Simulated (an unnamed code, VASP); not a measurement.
# Cross-check of ZnSnN2 between VASP and the unnamed code, part 2 of 2

Wanted: the spread between two codes on one cell, functional and k mesh. The cell is taken from a series of runs on this material, whose earlier steps may have relaxed, scaled, displaced or heated it; both programs get it as it stands.

VASP 6.6.1 and the unnamed code.

So far: The starting structure; VASP: G0W0 gap, PBEsol.

### Step 3. The unnamed code: G0W0 gap, PBEsol

Level of this step: the unnamed code beside VASP: G0W0 on Kohn-Sham DFT, plane waves, PBEsol (unnamed code).

The unnamed code runs on its PAW soft_1 files.

The same cell, functional and mesh now go to the unnamed code, which takes its cutoff from its data sets.

input.yaml reads:

```yaml
crystal:
  lattice:
    - [5.8542731, 0.0, 0.0]
    - [0.0, 6.7374542, 0.0]
    - [0.0, 0.0, 5.48058331]
  atoms:
    - { symbol: Zn, position: [0.58306262, 0.87494525, 0.99881237] }
    - { symbol: Zn, position: [0.41693738, 0.12505475, 0.49881237] }
    - { symbol: Zn, position: [0.91693738, 0.37494525, 0.49881237] }
    - { symbol: Zn, position: [0.08306262, 0.62505475, 0.99881237] }
    - { symbol: Sn, position: [0.58840042, 0.37506264, 0.9992746] }
    - { symbol: Sn, position: [0.41159958, 0.62493736, 0.4992746] }
    - { symbol: Sn, position: [0.91159958, 0.87506264, 0.4992746] }
    - { symbol: Sn, position: [0.08840042, 0.12493736, 0.9992746] }
    - { symbol: "N", position: [0.58239595, 0.37436694, 0.37835473] }
    - { symbol: "N", position: [0.41760405, 0.62563306, 0.87835473] }
    - { symbol: "N", position: [0.91760405, 0.87436694, 0.87835473] }
    - { symbol: "N", position: [0.08239595, 0.12563306, 0.37835473] }
    - { symbol: "N", position: [0.57971582, 0.87578583, 0.37355931] }
    - { symbol: "N", position: [0.42028418, 0.12421417, 0.87355931] }
    - { symbol: "N", position: [0.92028418, 0.37578583, 0.87355931] }
    - { symbol: "N", position: [0.07971582, 0.62421417, 0.37355931] }
kpoints:
  mp_grid: { grid: [2, 2, 2] }
hamiltonian:
  xc: pbesol
  pseudopotentials: { kind: paw, paw: { folder: soft_1 }, xc_functional: pbe }
scf:
  occupations: { method: fixed }
gw:
  n_empty_bands: 490
  ecut_chi: 100
  qp_bands: [v4, c4]
  qp_kpoints: band_edges
  screening: { model: contour_deformation }
```

The run is started by

```sh
dft run input.yaml --threads 2 --pin off --max-ram 92160MiB --backend cuda --events-out ev --progress --plain --runs-dir out --devices 1 --max-vram 13GiB
```

Numbers of over 12 decimals in the logs are rounded to 6 here.

The program printed:

```text
GPUs: using 1 of 1 available (devices: 1).
Engine: dft, x86_64-unknown-linux-gnu
Pseudopotentials: kind: paw
Pseudopotential: Zn, paw, valence charge 12, recommended cutoff 420 eV (normal), soft_1/Zn.paw
Pseudopotential: Sn, paw, valence charge 14, recommended cutoff 420 eV (normal), soft_1/Sn.paw
Pseudopotential: N, paw, valence charge 5, recommended cutoff 420 eV (normal), soft_1/N.paw
Functional definition: PBEsol
  exchange = pbesol_x
  correlation = pbesol_c
device memory: the entry about to start is reckoned to put 3.0 GiB on a device that reports 49.6 GiB free (of which the cap on the GPU budget leaves the run 13.0 GiB)
GPU FFT provider: cuFFT
GPU libraries: cuBLAS 13.8.2, cuFFT 12.4.0, cuSOLVER 12.3.4
Crystal: 16 atoms, lattice volume = 216.170 Å³
Basis set: ecut = 420 eV, 4231 PW (Γ)
Bands: 88, of which v1, the nominal top of the filled ones, is band 72 counted from 1 (71 counted from 0)
Symmetry: 4 space group operations
Space group: Pna21 (ITA 33), of the structure as read, at distance tolerance 6.0e-5 Å
k-points: 8
Non-local potential: Zn, projectors of the file, l = 0: 2, l = 1: 2, l = 2: 3, l = 3: 1
Non-local potential: Sn, projectors of the file, l = 0: 2, l = 1: 2, l = 2: 2, l = 3: 1
Non-local potential: N, projectors of the file, l = 0: 2, l = 1: 2, l = 2: 1
PAW form: soft (Blöchl's): semilocal exchange-correlation on the pseudo side does not see the compensation charge
PAW frozen core: Zn, regenerated for the run's functional, and the local potential with it (the file was generated under x = pbe(κ = 0.804, μ = 0.219515), c = pbe(β = 0.066725))
PAW frozen core: Sn, regenerated for the run's functional, and the local potential with it (the file was generated under x = pbe(κ = 0.804, μ = 0.219515), c = pbe(β = 0.066725))
PAW frozen core: N, regenerated for the run's functional, and the local potential with it (the file was generated under x = pbe(κ = 0.804, μ = 0.219515), c = pbe(β = 0.066725))
PAW one-centre angular grid: Zn, 590 points (default); XC on 64 Gauss nodes
PAW one-centre angular grid: Sn, 590 points (default); XC on 64 Gauss nodes
PAW one-centre angular grid: N, 110 points (default); XC on 64 Gauss nodes
Initial density: superposition of atomic densities (chi_scale 0.1, normalization cell, long waves kept (reshape's long-wave potential 0.01 eV rms))
Initial wavefunctions: pseudopotential atomic-orbital guess
GPU buffer pool allocated for 76800 grid points (all kernels)
GPU transforms: local potential and band sums: pruned to the plane-wave sphere, on 40×45×40
Functional: x = pbesol(κ = 0.804, μ = 0.123457), c = pbesol(β = 0.046)
SCF iter   1: F=—  HF=-39955.667016 eV  |F-HF|=—  |Δ(HF+E_count)|=         —  Δρ=7.87e-2  dr2=1.59e1  ethr=3.10e-3  ⟨swp⟩=4.5  Hψ=2588  notcnv=0  defer=101
preconditioner: auto → Resta (q_TF=auto, 2.550 Å⁻¹)  ε∞=4.8  [insulator: Δε(μ)=0.972 eV  Ē_g=15.453 eV  n_scr=64 (ndim 8)  ℏωp=30.3 eV  f_vac=0.000  ε∞_Penn≈4.8]
SCF iter   2: F=—  HF=-39951.744449 eV  |F-HF|=—  |Δ(HF+E_count)|=    3.92e0  Δρ=3.16e-2  dr2=1.44e0  ethr=3.10e-3  ⟨swp⟩=3.1  Hψ=1348  notcnv=0  defer=103
SCF iter   3: F=—  HF=-39951.445447 eV  |F-HF|=—  |Δ(HF+E_count)|=   2.99e-1  Δρ=1.62e-2  dr2=4.57e-1  ethr=1.00e-3  ⟨swp⟩=2.0  Hψ=955  notcnv=0  defer=108
SCF iter   4: F=—  HF=-39951.407053 eV  |F-HF|=—  |Δ(HF+E_count)|=   3.84e-2  Δρ=9.93e-3  dr2=1.14e-1  ethr=3.18e-4  ⟨swp⟩=2.0  Hψ=980  notcnv=0  defer=108
SCF iter   5: F=—  HF=-39951.374413 eV  |F-HF|=—  |Δ(HF+E_count)|=   3.26e-2  Δρ=2.21e-3  dr2=7.63e-3  ethr=7.94e-5  ⟨swp⟩=2.0  Hψ=1170  notcnv=0  defer=110
SCF iter   6: F=—  HF=-39951.377495 eV  |F-HF|=—  |Δ(HF+E_count)|=   3.08e-3  Δρ=3.71e-4  dr2=2.58e-4  ethr=5.30e-6  ⟨swp⟩=2.0  Hψ=970  notcnv=0  defer=110
SCF iter   7: F=—  HF=-39951.377737 eV  |F-HF|=—  |Δ(HF+E_count)|=   2.42e-4  Δρ=2.35e-4  dr2=9.65e-5  ethr=1.79e-7  ⟨swp⟩=2.0  Hψ=1126  notcnv=0  defer=91
SCF iter   8: F=—  HF=-39951.377774 eV  |F-HF|=—  |Δ(HF+E_count)|=   3.61e-5  Δρ=8.30e-5  dr2=1.45e-5  ethr=6.70e-8  ⟨swp⟩=2.0  Hψ=976  notcnv=0  defer=80
SCF iter   9: F=—  HF=-39951.377776 eV  |F-HF|=—  |Δ(HF+E_count)|=   2.19e-6  Δρ=6.01e-5  dr2=8.60e-6  ethr=1.01e-8  ⟨swp⟩=2.0  Hψ=1040  notcnv=0  defer=80
SCF iter  10: F=—  HF=-39951.377775 eV  |F-HF|=—  |Δ(HF+E_count)|=   1.12e-6  Δρ=1.43e-5  dr2=3.15e-7  ethr=5.97e-9  ⟨swp⟩=2.0  Hψ=764  notcnv=0  defer=80
SCF iter  11: F=-39951.377775 eV  HF=-39951.377775 eV  |F-HF|=3.64e-9  |Δ(HF+E_count)|=   1.27e-7  Δρ=2.43e-6  dr2=1.15e-8  ethr=6.94e-11  ⟨swp⟩=12.0  Hψ=3005  notcnv=0
SCF 1 converged in 11 iterations: F = -39951.377775 eV  dr2 = 1.15e-8
  greatest PAW one-centre occupation: 0.993 electrons in one spin orbital (limit 2), on the Sn atom at site 7 (counted from 0), in its partial waves of l = 2
[...]
k-point 1: bands = [... 68 lower, 9.1889, 9.1889, 9.2220, 9.2220, 12.1606, 12.1606, 12.9675, 12.9675, ... 12 higher]
  k-point 2: bands = [... 68 lower, 9.0845, 9.0845, 9.2536, 9.2536, 11.9450, 11.9450, 14.2022, 14.2022, ... 12 higher]
  k-point 7: bands = [... 68 lower, 8.3074, 8.3074, 8.4959, 8.4959, 13.2778, 13.2778, 13.3045, 13.3045, ... 12 higher]
--- G₀W₀: contour deformation, 8 samples at zero and on the imaginary axis and 1 off it, 8 q-points, 490 empty bands' worth ---
  eigenvalues of the whole cell's RPA ε∞ on this k-mesh (on a slab, of 1 + 4πα/V) = 998.7497, 1552.9661, 2946.0397; static W/v taken at q = 0 is 0.000592
  bands read: the sum over 562 bands ends inside a degenerate multiplet in 1 slot, whose members it reads at an even weight; the widest, k=5: bands 561 to 564 (counted from 1) at 2/4 each
  gw.qp_kpoints: band_edges: 8 of 8 stored k-points solved, in 1 pass; an edge of the gap read off the rows below is read off those points alone
    ik  band        ε_KS         Σx   Σc(E_QP)       V_xc       Z   E_QP_lin       E_QP  E_QP is
     0    69      8.8824   -25.5602     4.2385   -20.9590  0.7161     8.5159     8.5197  root
     0    70      9.5924   -25.1645     3.6514   -21.3136  0.7210     9.3922     9.3929  root
     0    71      9.6343   -25.7966     3.7798   -21.7941  0.7210     9.4107     9.4117  root
     0    72      9.6733   -25.6759     3.7137   -21.7510  0.7212     9.4612     9.4622  root
     0    73      9.8147   -11.5897    -3.5147   -15.4715  0.7535    10.1844    10.1819  root
     0    74     12.3939   -10.6706    -4.4761   -15.7001  0.7565    12.9559    12.9473  root
     0    75     13.3019   -11.3916    -4.6479   -16.6882  0.7395    13.9637    13.9506  root
     0    76     13.8541    -9.5069    -4.5067   -14.3980  0.7614    14.2427    14.2386  root
     1    69      9.1889   -25.4498     3.9580   -21.2082  0.7196     8.9031     8.9053  root
     1    70      9.1889   -25.4498     3.9580   -21.2082  0.7196     8.9031     8.9053  root
     1    71      9.2220   -25.4111     3.9396   -21.1934  0.7198     8.9420     8.9440  root
     1    72      9.2220   -25.4111     3.9396   -21.1934  0.7198     8.9420     8.9440  root
     1    73     12.1606   -11.4025    -4.1561   -16.0885  0.7463    12.6985    12.6906  root
     1    74     12.1606   -11.4025    -4.1561   -16.0885  0.7463    12.6985    12.6906  root
     1    75     12.9675    -9.8078    -4.3733   -14.5865  0.7606    13.3774    13.3730  root
     1    76     12.9675    -9.8078    -4.3733   -14.5865  0.7606    13.3774    13.3730  root
     2    69      9.0845   -25.4630     3.9239   -21.2475  0.7194     8.7907     8.7929  root
     2    70      9.0845   -25.4630     3.9239   -21.2475  0.7194     8.7907     8.7929  root
     2    71      9.2536   -25.1961     3.9074   -21.0177  0.7188     8.9808     8.9826  root
     2    72      9.2536   -25.1961     3.9074   -21.0177  0.7188     8.9808     8.9826  root
     2    73     11.9450   -12.5917    -3.6726   -16.7557  0.7421    12.4423    12.4363  root
     2    74     11.9450   -12.5917    -3.6726   -16.7557  0.7421    12.4423    12.4363  root
     2    75     14.2022    -9.0718    -4.5316   -13.9570  0.7561    14.5592    14.5558  root
     2    76     14.2022    -9.0718    -4.5316   -13.9570  0.7561    14.5592    14.5558  root
[...]
7    69      8.3074   -24.5160     4.2388   -19.8993  0.7113     7.9246     7.9295  root
     7    70      8.3074   -24.5160     4.2388   -19.8993  0.7113     7.9246     7.9295  root
     7    71      8.4959   -24.7395     4.2403   -20.1081  0.7121     8.1006     8.1048  root
     7    72      8.4959   -24.7395     4.2403   -20.1081  0.7121     8.1006     8.1048  root
     7    73     13.2778   -11.2048    -4.5016   -16.2732  0.7418    13.8544    13.8446  root
     7    74     13.2778   -11.2048    -4.5016   -16.2732  0.7418    13.8544    13.8446  root
     7    75     13.3045   -10.9944    -4.4593   -15.9977  0.7424    13.8574    13.8485  root
     7    76     13.3045   -10.9944    -4.4593   -15.9977  0.7424    13.8574    13.8485  root
```

Elapsed: 16 s, on 1 × NVIDIA H100 80GB HBM3 (shared by up to 6 runs) with 2 threads of AMD EPYC 7R13 (Zen 3), shared host; peak memory 1.9 GiB.

### Step 4. Differences

Known differences besides the potentials themselves: fixed occupations in the unnamed code, narrow Gaussian smearing in VASP; the data sets hold 144 valence electrons in the unnamed code (on its PAW soft_1 files) and 176 in VASP; the cutoff is 420 eV in the unnamed code and 450 eV in VASP; the unnamed code makes its cores anew for this functional, VASP keeps those of its PBE data sets; VASP leaves aspherical gradient terms in its spheres out (LASPH is not set), the unnamed code keeps them; the unnamed code integrates over frequency by contour deformation, VASP on a grid of NOMEGA points; the unnamed code's G0W0 levels solve the quasiparticle equation, VASP's are linearised. Total energies have different zeros and are not compared.

Compared:

```tsv
quantity	unnamed code	VASP	difference
G0W0 gap on the mesh (eV)	0.72	1.02	-0.30
Kohn-Sham gap under it (eV)	0.14	0.14	0.00
```

VASP's log warns that its frequency grid doesn't suit quasiparticle energies on this mesh.

### Step 5. Results

| Quantity | Value |
| --- | --- |
| difference in G0W0 gap on the mesh (G0W0 gap, PBEsol) | -0.30 eV |

What this shows: The difference in G0W0 gap on the mesh is -0.30 eV (G0W0 gap, PBEsol). The data sets hold unlike numbers of valence electrons (144 in the unnamed code and 176 in VASP), so part of the differences comes from the potentials. Part of the difference in the G0W0 gap can come from VASP's linearised levels. How closely two codes agree says nothing of how well the functional describes the real material.

### Going back to the frequency grid

The main run discussed here is shown in an earlier part, not in this one.

The log of VASP's G0W0 run flags a fault:

```text
 -----------------------------------------------------------------------------
|                                                                             |
|           W    W    AA    RRRRR   N    N  II  N    N   GGGG   !!!           |
|           W    W   A  A   R    R  NN   N  II  NN   N  G    G  !!!           |
|           W    W  A    A  R    R  N N  N  II  N N  N  G       !!!           |
|           W WW W  AAAAAA  RRRRR   N  N N  II  N  N N  G  GGG   !            |
|           WW  WW  A    A  R   R   N   NN  II  N   NN  G    G                |
|           W    W  A    A  R    R  N    N  II  N    N   GGGG   !!!           |
|                                                                             |
|     Automatic setting of frequency mesh for GW failed. Frequency mesh       |
|     properly not suitable for determining QP energies. Consider             |
|     increasing number of kpoints.                                           |
|                                                                             |
 -----------------------------------------------------------------------------
```

With NOMEGA = 64 and the range left to VASP, the grid reaches 234 eV, and near 10 eV its points lie 1.25 eV apart. Its first step, 1.31 eV, is too large beside a starting gap of 0.14 eV. The warning suggests more k points, but the grid itself can be refined on the same mesh. Unless CSHIFT is set, fewer frequencies also mean a wider broadening of the response, and a wide broadening shifts the quasiparticle levels.

The rerun takes more frequencies, sets the end of the grid's dense part (OMEGAMAX), and fixes CSHIFT so that grid and broadening can be tested one at a time. After a fresh ground state and empty bands, the GW step runs with these changes:

```diff
-NOMEGA = 64
+NOMEGA = 768
+MAXMEM = 1400
+OMEGAMAX = 30
+CSHIFT = 0.2
```

MAXMEM only caps each rank's memory. Started by `mpirun -np 17 vasp_std`, it gives these band edges in OUTCAR:

```text
 k-point   1 :       0.0000    0.0000    0.0000
  band No.  KS-energies  QP-energies   sigma(KS)   V_xc(KS)     V^pw_x(r,r')   Z            occupation Imag(sigma)
    ...
     88       4.8538       4.7098     -19.3944     -19.1946     -23.0856       0.7203       2.0000       0.0509
     89       4.9918       5.3800     -13.0272     -13.5438      -9.6525       0.7514       0.0000      -0.0422
```

All runs of the test:

| run | NOMEGA | OMEGAMAX (eV) | CSHIFT (eV) | spacing near 10 eV (eV) | grid warning | gap (eV) |
| --- | --- | --- | --- | --- | --- | --- |
| first run | 64 | default | default | 1.25 | yes | 1.018 |
| the same again | 64 | default | default | 1.25 | yes | 1.018 |
| test | 192 | 30 | 0.4 | 0.12 | yes | 0.699 |
| test | 192 | 30 | 0.2 | 0.12 | yes | 0.673 |
| test | 384 | 30 | 0.2 | 0.06 | yes | 0.672 |
| rerun | 768 | 30 | 0.2 | 0.05 | no | 0.670 |

Doubling the grid from 384 to 768 points moves the gap by 2 meV, and the warning is gone. By the logs the larger grid is hardly any finer near 10 eV, so it doesn't test the spacing there. Halving the broadening from 0.4 to 0.2 eV moves it by 25 meV. Apart from that spacing, the frequency integration is now good to about 0.02 eV. Differences are taken before rounding. The first run was on 1 × NVIDIA H100 80GB HBM3 (shared with other runs) with 1 MPI rank × 3 threads of AMD EPYC 7R13 (Zen 3), shared host. The new runs used another build of VASP 6.6.1, on 17 MPI ranks of AMD EPYC (Zen 3) in a virtual machine, shared host.

The quasiparticle gap on this mesh is 0.67 eV, not 1.02 eV: the first grid put it 0.35 eV (52 %) too high. The GW correction to the starting gap is +0.53 eV in place of +0.88 eV. Any other number that rests on VASP's first quasiparticle levels is still that of the coarse grid. The reruns keep the bands, response cutoff and k mesh of the first, so they say nothing about convergence in those.

Beside the unnamed code, whose run is unchanged:

| quantity (eV) | unnamed code | VASP, first | VASP, rerun | difference, first | difference, rerun |
| --- | --- | --- | --- | --- | --- |
| G0W0 gap | 0.72 | 1.02 | 0.67 | -0.30 | +0.05 |

The two programs' G0W0 gaps were 0.30 eV apart, and now are 0.05 eV apart. Most of the first difference came from VASP's frequency grid.

[Lines on the potential files, build, host, timing and source positions are cut from VASP's logs without a mark.]

[Logs are printed without paths, hosts, clocks, repeated set-up lines and the standing remarks that a program may print on its own settings, such as how far it seeks lower states.]

[Hosts, paths, dates, database ids (printed as entryN), source tags and the programs' standing remarks are cut or masked in the printed files.]
